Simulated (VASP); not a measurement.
# ZnO (zincite): formation energy of a vacancy on the O site, part 2 of 8

How easily does a vacancy on the O site form in ZnO (zincite)? The host is relaxed first, then a supercell is run with and without the defect. The start is a cell from a database of measured crystal structures.

VASP 6.6.1, plane waves and PAW; the level of theory is named at each step.

So far. Step 2 (Relaxing the host crystal): The run ended after 6 ionic steps, 0.001 eV below its first step, once forces and stress met EDIFFG = -0.02. The relaxed cell has a = 3.240, c = 5.220 Å (conventional setting).

## 3. Screening in the host

Level of this step: PBEsol; plane waves and PAW (Zn, O) (VASP).

Charged cells interact with their images through the host's screening, so the correction needs its dielectric constant.

INCAR reads:

```
SYSTEM = ZnO
PREC = Accurate
ENCUT = 400
EDIFF = 1E-08
NELM = 120
ISMEAR = 0
SIGMA = 0.05
LREAL = .FALSE.
ALGO = Normal
GGA = PS
NBANDS = 24
LWAVE = .FALSE.
LCHARG = .FALSE.
KPAR = 8
LEPSILON = .TRUE.
IBRION = 8
NSW = 1
```

POSCAR reads:

```
ZnO
1.0
    3.2400761266      0.0000000000      0.0000000000
   -1.6200380633      2.8059882358      0.0000000000
    0.0000000000      0.0000000000      5.2204340909
Zn O
2 2
Direct
    0.6666666667      0.3333333333      0.9995659746
    0.3333333333      0.6666666667      0.4995659746
    0.3333333333      0.6666666667      0.8794440254
    0.6666666667      0.3333333333      0.3794440254
```

KPOINTS reads:

```
Automatic mesh
0
Gamma
8 8 5
0 0 0
```

The projector-augmented-wave data sets are Zn and O (PBE family, release 64).

Run with:

```sh
$ mpirun -np 8 vasp_std
```

Output:

```text
[banner, memory and clock lines left out]
running    8 mpi-ranks, on    1 nodes
 distrk:  each k-point on    1 cores,    8 groups
 distr:  one band on    1 cores,    1 groups

 POSCAR found type information on POSCAR ZnO
 POSCAR found :  2 types and       4 ions
 [... a notice as in an earlier step ...]

 [... a notice as in an earlier step ...]

 LDA part: xc-table for (Slater+PW92), standard interpolation
 POSCAR, INCAR and KPOINTS ok, starting setup
 FFT: planning ... GRIDC
 FFT: planning ... GRID_SOFT
 FFT: planning ... GRID
 WAVECAR not read
 entering main loop
       N       E                     dE             d eps       ncg     rms          rms(c)
DAV:   1     0.252568382768E+03    0.25257E+03   -0.15878E+04  1448   0.185E+03
DAV:   2     0.189160179505E+01   -0.25068E+03   -0.23897E+03  1552   0.378E+02
DAV:   3    -0.218561470459E+02   -0.23748E+02   -0.23568E+02  1632   0.128E+02
DAV:   4    -0.221780035246E+02   -0.32186E+00   -0.32171E+00  1624   0.159E+01
DAV:   5    -0.221798462586E+02   -0.18427E-02   -0.18427E-02  1704   0.114E+00    0.140E+01
DAV:   6    -0.193458779645E+02    0.28340E+01   -0.73441E+00  2528   0.639E+01    0.909E+00
DAV:   7    -0.194811465011E+02   -0.13527E+00   -0.22809E+00  1496   0.161E+01    0.534E+00
DAV:   8    -0.194787779679E+02    0.23685E-02   -0.55737E-01  2032   0.714E+00    0.157E+00
DAV:   9    -0.194320207073E+02    0.46757E-01   -0.10499E-01  2200   0.623E+00    0.340E-01
DAV:  10    -0.194340083926E+02   -0.19877E-02   -0.38860E-02  1456   0.140E+00    0.118E-01
DAV:  11    -0.194339872746E+02    0.21118E-04   -0.87654E-04  2016   0.341E-01    0.284E-02
DAV:  12    -0.194340157921E+02   -0.28517E-04   -0.49793E-05  1928   0.129E-01    0.228E-02
DAV:  13    -0.194340117507E+02    0.40414E-05   -0.12736E-05  2144   0.826E-02    0.885E-03
DAV:  14    -0.194340112751E+02    0.47553E-06   -0.55706E-06  1520   0.287E-02    0.358E-03
DAV:  15    -0.194340109611E+02    0.31400E-06   -0.45808E-07  1976   0.610E-03    0.142E-03
DAV:  16    -0.194340108700E+02    0.91163E-07   -0.13647E-07  1840   0.318E-03    0.653E-04
DAV:  17    -0.194340108323E+02    0.37673E-07   -0.59403E-09   888   0.200E-03    0.239E-04
DAV:  18    -0.194340108330E+02   -0.70759E-09   -0.24365E-09   800   0.683E-04
   1 F= -.19434011E+02 E0= -.19434011E+02  d E =-.619553E-14
 Linear response reoptimize wavefunctions to high precision
DAV:   1    -0.194340108376E+02   -0.45839E-08   -0.21148E-09   888   0.569E-04
DAV:   2    -0.194340108376E+02    0.25466E-10   -0.26210E-10   792   0.147E-04
 Linear response G [H, r] |phi>, progress :
  Direction:   1
       N       E                     dE             d eps       ncg     rms
RMM:   1    -0.872327089530E+02   -0.87233E+02    0.38548E+02  2945   0.110E+02
RMM:   2    -0.929057024879E+02   -0.56730E+01   -0.10368E+01  2084   0.371E+01
RMM:   3    -0.934747145593E+02   -0.56901E+00   -0.96734E-01  2524   0.745E+00
RMM:   4    -0.934793720692E+02   -0.46575E-02    0.35801E-02  2424   0.104E+00
RMM:   5    -0.934843450466E+02   -0.49730E-02    0.41695E-03  2610   0.231E-01
RMM:   6    -0.934846992474E+02   -0.35420E-03    0.17157E-03  2560   0.425E-02
RMM:   7    -0.934848507362E+02   -0.15149E-03    0.25255E-04  2640   0.112E-02
RMM:   8    -0.934848683505E+02   -0.17614E-04    0.81064E-05  2503   0.377E-03
RMM:   9    -0.934848744441E+02   -0.60936E-05    0.16336E-05  2031   0.212E-03
RMM:  10    -0.934848757933E+02   -0.13492E-05    0.71438E-05  1731   0.178E-03
RMM:  11    -0.934848759517E+02   -0.15840E-06    0.29404E-05  1574   0.165E-03
RMM:  12    -0.934848758418E+02    0.10994E-06    0.10997E-04  1443   0.164E-03
RMM:  13    -0.934848757069E+02    0.13489E-06    0.31209E-05  1420   0.163E-03
 Linear response G [H, r] |phi>, progress :
  Direction:   2
       N       E                     dE             d eps       ncg     rms
RMM:   1    -0.927339141416E+02   -0.92734E+02    0.29602E+02  2925   0.107E+02
RMM:   2    -0.989523718668E+02   -0.62185E+01   -0.10565E+01  2113   0.361E+01
RMM:   3    -0.994657321904E+02   -0.51336E+00   -0.93638E-01  2548   0.698E+00
RMM:   4    -0.994679515656E+02   -0.22194E-02   -0.95205E-04  2429   0.969E-01
RMM:   5    -0.994694127385E+02   -0.14612E-02    0.11742E-03  2606   0.203E-01
RMM:   6    -0.994695599600E+02   -0.14722E-03    0.53980E-04  2584   0.386E-02
RMM:   7    -0.994696069179E+02   -0.46958E-04    0.11984E-04  2658   0.107E-02
RMM:   8    -0.994696150724E+02   -0.81545E-05    0.45071E-05  2504   0.406E-03
RMM:   9    -0.994696189798E+02   -0.39074E-05   -0.19711E-04  2010   0.269E-03
RMM:  10    -0.994696190525E+02   -0.72751E-07   -0.36232E-04  1704   0.232E-03
RMM:  11    -0.994696178544E+02    0.11981E-05   -0.46291E-04  1556   0.224E-03
RMM:  12    -0.994696196514E+02   -0.17970E-05   -0.58781E-05  1452   0.225E-03
RMM:  13    -0.994696186274E+02    0.10240E-05   -0.36043E-04  1428   0.221E-03
 Linear response G [H, r] |phi>, progress :
  Direction:   3
       N       E                     dE             d eps       ncg     rms
 LRF_COMMUTATOR internal error: the vector H(1)-e(1) S(1) |phi(0)> is not orthog
 onal to |phi(0)> (1.163078788441784E-004,-3.573530360512223E-015)
 LRF_COMMUTATOR internal error: the vector H(1)-e(1) S(1) |phi(0)> is not orthog
 onal to |phi(0)> (1.103450072428517E-004,-2.420633138378037E-014)
 LRF_COMMUTATOR internal error: the vector H(1)-e(1) S(1) |phi(0)> is not orthog
 onal to |phi(0)> (-1.104310961328060E-004,3.894454203567932E-015)
 LRF_COMMUTATOR internal error: the vector H(1)-e(1) S(1) |phi(0)> is not orthog
 onal to |phi(0)> (-1.006372170287151E-004,1.958155859682620E-014)
RMM:   1    -0.915225488937E+02   -0.91523E+02    0.31714E+02  2821   0.107E+02
 LRF_COMMUTATOR internal error: the vector H(1)-e(1) S(1) |phi(0)> is not orthog
 onal to |phi(0)> (1.103450072428517E-004,-2.420633138378037E-014)
 LRF_COMMUTATOR internal error: the vector H(1)-e(1) S(1) |phi(0)> is not orthog
 onal to |phi(0)> (-1.104310961328060E-004,3.894454203567932E-015)
 LRF_COMMUTATOR internal error: the vector H(1)-e(1) S(1) |phi(0)> is not orthog
 onal to |phi(0)> (1.163078788441784E-004,-3.573530360512223E-015)
 LRF_COMMUTATOR internal error: the vector H(1)-e(1) S(1) |phi(0)> is not orthog
 onal to |phi(0)> (-1.006372170287151E-004,1.958155859682620E-014)
RMM:   2    -0.960693143504E+02   -0.45468E+01   -0.10443E+01  2092   0.357E+01
 LRF_COMMUTATOR internal error: the vector H(1)-e(1) S(1) |phi(0)> is not orthog
 onal to |phi(0)> (1.163078788441784E-004,-3.573530360512223E-015)
 LRF_COMMUTATOR internal error: the vector H(1)-e(1) S(1) |phi(0)> is not orthog
 onal to |phi(0)> (1.103450072428517E-004,-2.420633138378037E-014)
[...]
RMM:   6    -0.853210864963E+00   -0.51753E-03   -0.29919E-05  7912   0.335E-02    0.933E-03
RMM:   7    -0.853243180953E+00   -0.32316E-04   -0.35873E-06  7775   0.830E-03    0.452E-03
RMM:   8    -0.853393147282E+00   -0.14997E-03   -0.51102E-07  7754   0.589E-03    0.487E-04
RMM:   9    -0.853396616784E+00   -0.34695E-05    0.53509E-08  7784   0.807E-04    0.199E-04
RMM:  10    -0.853397103904E+00   -0.48712E-06    0.14763E-07  7677   0.392E-04    0.321E-05
RMM:  11    -0.853398201911E+00   -0.10980E-05    0.38411E-08  4504   0.820E-05    0.126E-05
RMM:  12    -0.853398007241E+00    0.19467E-06    0.17288E-08  3911   0.682E-05    0.334E-06
 change of polarisation eV/A/(eV/A) component  2 :    -0.155     1.647    -0.000
 dielectric tensor                  component  2 :    -0.591     7.278    -0.000
 Linear response to external field, progress :
  Direction:   3
       N       E                     dE             d eps       ncg     rms          rms(c)
RMM:   1    -0.620884853490E+00   -0.62088E+00   -0.32974E+00  1902   0.464E+00
RMM:   2    -0.758445505524E+00   -0.13756E+00   -0.14013E-02  2290   0.113E+00    0.119E+00
RMM:   3    -0.754755252513E+00    0.36903E-02   -0.51124E-03  2350   0.471E-01    0.668E-01
RMM:   4    -0.771107307040E+00   -0.16352E-01   -0.55625E-03  2382   0.553E-01    0.468E-02
RMM:   5    -0.772609588191E+00   -0.15023E-02   -0.13574E-04  2197   0.987E-02    0.249E-02
RMM:   6    -0.773763222270E+00   -0.11536E-02   -0.40503E-05  2421   0.466E-02    0.776E-03
RMM:   7    -0.773882104507E+00   -0.11888E-03   -0.98957E-07  2454   0.754E-03    0.246E-03
RMM:   8    -0.773975437102E+00   -0.93333E-04   -0.33403E-09  2465   0.332E-03    0.340E-04
RMM:   9    -0.773979488161E+00   -0.40511E-05    0.29121E-08  2479   0.557E-04    0.150E-04
RMM:  10    -0.773979322299E+00    0.16586E-06    0.15494E-08  2072   0.251E-04    0.219E-05
RMM:  11    -0.773979974821E+00   -0.65252E-06    0.27318E-09  1370   0.722E-05    0.903E-06
 change of polarisation eV/A/(eV/A) component  3 :    -0.105    -0.080     1.490
 dielectric tensor                  component  3 :    -0.400    -0.304     6.682
 Linear response DOF=           4
 Linear response progress:
  Degree of freedom:   1/  4
       N       E                     dE             d eps       ncg     rms          rms(c)
RMM:   1    -0.209891797892E+00   -0.20989E+00    0.21362E-02 13957   0.251E+00
RMM:   2    -0.208359056587E+00    0.15327E-02   -0.38356E-03 11506   0.586E-01    0.199E-01
RMM:   3    -0.208042570672E+00    0.31649E-03   -0.16616E-04 13621   0.927E-02    0.119E-01
RMM:   4    -0.207516896975E+00    0.52567E-03   -0.17947E-05 13663   0.366E-02    0.441E-03
RMM:   5    -0.207486583042E+00    0.30314E-04   -0.68023E-07 14102   0.468E-03    0.138E-03
RMM:   6    -0.207476049286E+00    0.10534E-04   -0.13266E-07 13800   0.182E-03    0.372E-04
RMM:   7    -0.207473136271E+00    0.29130E-05   -0.26038E-08 14050   0.631E-04    0.881E-05
RMM:   8    -0.207473014376E+00    0.12189E-06    0.54924E-09 13942   0.870E-05    0.339E-05
RMM:   9    -0.207473101809E+00   -0.87433E-07    0.22198E-09 13994   0.450E-05    0.134E-05
RMM:  10    -0.207473129492E+00   -0.27683E-07    0.45811E-09 14074   0.294E-05    0.162E-06
RMM:  11    -0.207473122681E+00    0.68107E-08    0.30548E-09 14358   0.140E-05    0.796E-07
 first order change of Fermi-energy   0.41935E-03
 force on displaced ion       1 direction 1 :  -7.806   0.001   0.000
 Born effective charge ion    1 direction 1 :   2.153   0.000  -0.000
 Linear response progress:
  Degree of freedom:   2/  4
       N       E                     dE             d eps       ncg     rms          rms(c)
RMM:   1    -0.220542698685E+00   -0.22054E+00    0.23679E-02  3426   0.255E+00
RMM:   2    -0.217058480892E+00    0.34842E-02   -0.37916E-03  2844   0.641E-01    0.193E-01
RMM:   3    -0.216631238742E+00    0.42724E-03   -0.29876E-04  3172   0.124E-01    0.117E-01
RMM:   4    -0.216129639813E+00    0.50160E-03   -0.20319E-04  3293   0.802E-02    0.386E-02
RMM:   5    -0.215948105506E+00    0.18153E-03   -0.71071E-05  3030   0.275E-02    0.535E-03
RMM:   6    -0.215938469780E+00    0.96357E-05    0.91251E-06  3441   0.713E-03    0.289E-03
RMM:   7    -0.215940156809E+00   -0.16870E-05    0.73374E-06  3029   0.416E-03    0.635E-04
RMM:   8    -0.215940657201E+00   -0.50039E-06   -0.10221E-06  3481   0.142E-03    0.271E-04
RMM:   9    -0.215941359412E+00   -0.70221E-06   -0.13903E-06  3452   0.363E-04    0.720E-05
RMM:  10    -0.215941608305E+00   -0.24889E-06   -0.67660E-08  3327   0.127E-04    0.247E-05
RMM:  11    -0.215941626067E+00   -0.17762E-07   -0.10597E-07  3481   0.674E-05    0.687E-06
RMM:  12    -0.215941629606E+00   -0.35389E-08   -0.23814E-08  3357   0.247E-05    0.185E-06
 first order change of Fermi-energy   0.26008E+00
 force on displaced ion       1 direction 3 :   0.000   0.000 -11.355
 Born effective charge ion    1 direction 3 :   0.000   0.000   2.187
 Linear response progress:
  Degree of freedom:   3/  4
       N       E                     dE             d eps       ncg     rms          rms(c)
RMM:   1    -0.361384788140E+00   -0.36138E+00    0.59804E-01 17121   0.411E+00
RMM:   2    -0.355939063536E+00    0.54457E-02   -0.92665E-03 10954   0.101E+00    0.220E-01
RMM:   3    -0.357175362846E+00   -0.12363E-02   -0.91325E-04 13153   0.221E-01    0.124E-01
RMM:   4    -0.358557077460E+00   -0.13817E-02   -0.23103E-04 11381   0.990E-02    0.157E-02
RMM:   5    -0.358613923150E+00   -0.56846E-04   -0.12607E-05 13723   0.250E-02    0.395E-03
RMM:   6    -0.358520536286E+00    0.93387E-04   -0.10923E-06 11466   0.673E-03    0.915E-04
RMM:   7    -0.358521306923E+00   -0.77064E-06   -0.12729E-07 13853   0.186E-03    0.376E-04
RMM:   8    -0.358519824654E+00    0.14823E-05   -0.15003E-08 13686   0.493E-04    0.673E-05
RMM:   9    -0.358518693903E+00    0.11308E-05   -0.42843E-10 12612   0.115E-04    0.298E-05
RMM:  10    -0.358519085103E+00   -0.39120E-06   -0.50212E-09 12985   0.731E-05    0.738E-06
RMM:  11    -0.358519243695E+00   -0.15859E-06   -0.31879E-09 13330   0.421E-05    0.384E-06
RMM:  12    -0.358519207783E+00    0.35913E-07   -0.28857E-09 12665   0.285E-05    0.943E-07
RMM:  13    -0.358519202458E+00    0.53242E-08   -0.38634E-09 10925   0.244E-05    0.288E-07
 first order change of Fermi-energy   0.17672E-02
 force on displaced ion       3 direction 1 :  -8.315   0.000   0.000
 Born effective charge ion    3 direction 1 :  -2.164  -0.000   0.000
 Linear response progress:
  Degree of freedom:   4/  4
       N       E                     dE             d eps       ncg     rms          rms(c)
RMM:   1    -0.380828220302E+00   -0.38083E+00    0.59116E-01  4185   0.404E+00
RMM:   2    -0.373997635954E+00    0.68306E-02   -0.94013E-03  2638   0.104E+00    0.299E-01
RMM:   3    -0.375083317316E+00   -0.10857E-02   -0.12478E-03  2959   0.257E-01    0.152E-01
RMM:   4    -0.376204653352E+00   -0.11213E-02   -0.33393E-04  2834   0.115E-01    0.354E-02
RMM:   5    -0.376369360322E+00   -0.16471E-03   -0.16691E-05  3242   0.287E-02    0.834E-03
RMM:   6    -0.376278581079E+00    0.90779E-04   -0.33089E-06  2947   0.147E-02    0.148E-03
RMM:   7    -0.376290998101E+00   -0.12417E-04   -0.93580E-08  3065   0.382E-03    0.605E-04
RMM:   8    -0.376293556353E+00   -0.25583E-05   -0.18337E-07  3064   0.120E-03    0.327E-04
RMM:   9    -0.376289547418E+00    0.40089E-05    0.55515E-09  3053   0.444E-04    0.486E-05
RMM:  10    -0.376288926267E+00    0.62115E-06    0.16572E-08  3299   0.137E-04    0.275E-05
RMM:  11    -0.376289356896E+00   -0.43063E-06   -0.18757E-09  3063   0.600E-05    0.697E-06
RMM:  12    -0.376289283605E+00    0.73291E-07   -0.28924E-10  3246   0.236E-05    0.317E-06
RMM:  13    -0.376289304090E+00   -0.20485E-07   -0.17502E-09  3152   0.171E-05    0.128E-06
RMM:  14    -0.376289312434E+00   -0.83439E-08   -0.68661E-10  2719   0.126E-05    0.571E-07
 first order change of Fermi-energy  -0.26056E+00
 force on displaced ion       3 direction 3 :   0.000   0.000 -11.371
 Born effective charge ion    3 direction 3 :   0.000  -0.000  -2.192
 Born effective charges drift removed
 Linear response finished
```

Wall time 3 min (8 MPI ranks of AMD EPYC 7R43, shared host); peak memory 3.4 GiB; 23 min of CPU time.

## Rerun: too coarse a k mesh for the dielectric tensor

The dielectric tensor of the dielectric run in step 3 comes from a 8×8×5 mesh. It converges far more slowly with the k mesh than the energy does, because the transitions with the least energy weigh most and often lie in a small part of the zone. VASP doesn't warn of that, so only denser meshes can show it.

The rerun has a denser mesh (without the modes, to save time). Changes to INCAR:

```diff
-KPAR = 8
+KPAR = 1
-IBRION = 8
-NSW = 1
```

KPOINTS:

```
Automatic mesh
0
Gamma
32 32 20
0 0 0
```

VASP rounds the bands to 32 for these ranks. The runs of the test:

| run | k mesh | ε∞ xx | ε∞ zz | wall time |
| --- | --- | --- | --- | --- |
| first run | 8×8×5 | 7.278 | 6.682 | 3 min |
| the same again | 8×8×5 | 7.278 | 6.682 | 98 s |
| test | 12×12×8 | 5.702 | 5.554 | 87 s |
| test | 16×16×10 | 5.419 | 5.393 | 2.7 min |
| test | 24×24×15 | 5.310 | 5.336 | 7.5 min |
| rerun | 32×32×20 | 5.298 | 5.332 | 29 min |

The last two rows agree within 0.013 in ε∞, so these results are converged in this setting to about that. The first run was on 8 MPI ranks of AMD EPYC 7R43 (Zen 3), shared host. The new runs used another build of VASP 6.6.1, on 16 MPI ranks of AMD EPYC (Zen 3) in a virtual machine, shared host.

ε∞ xx goes from 7.278 to 5.298 (-27.2 %) and ε∞ zz goes from 6.682 to 5.332 (-20.2 %). The new values replace the first ones. The other numbers above are still those of the first settings.

(Part 2 of 8 ends here.)

[Lines on the potential files, build, host, timing and source positions are cut from VASP's logs without a mark.]

[Logs are printed without paths, hosts, clocks, repeated set-up lines and the standing remarks that a program may print on its own settings, such as how far it seeks lower states.]

[Hosts, paths, dates, database ids (printed as entryN), source tags and the programs' standing remarks are cut or masked in the printed files.]

[In band tables of VASP the shares of atoms and orbitals are scaled to a sum of 1 inside the atoms' spheres.]

[Runs that stopped without an error message from VASP are left out.]
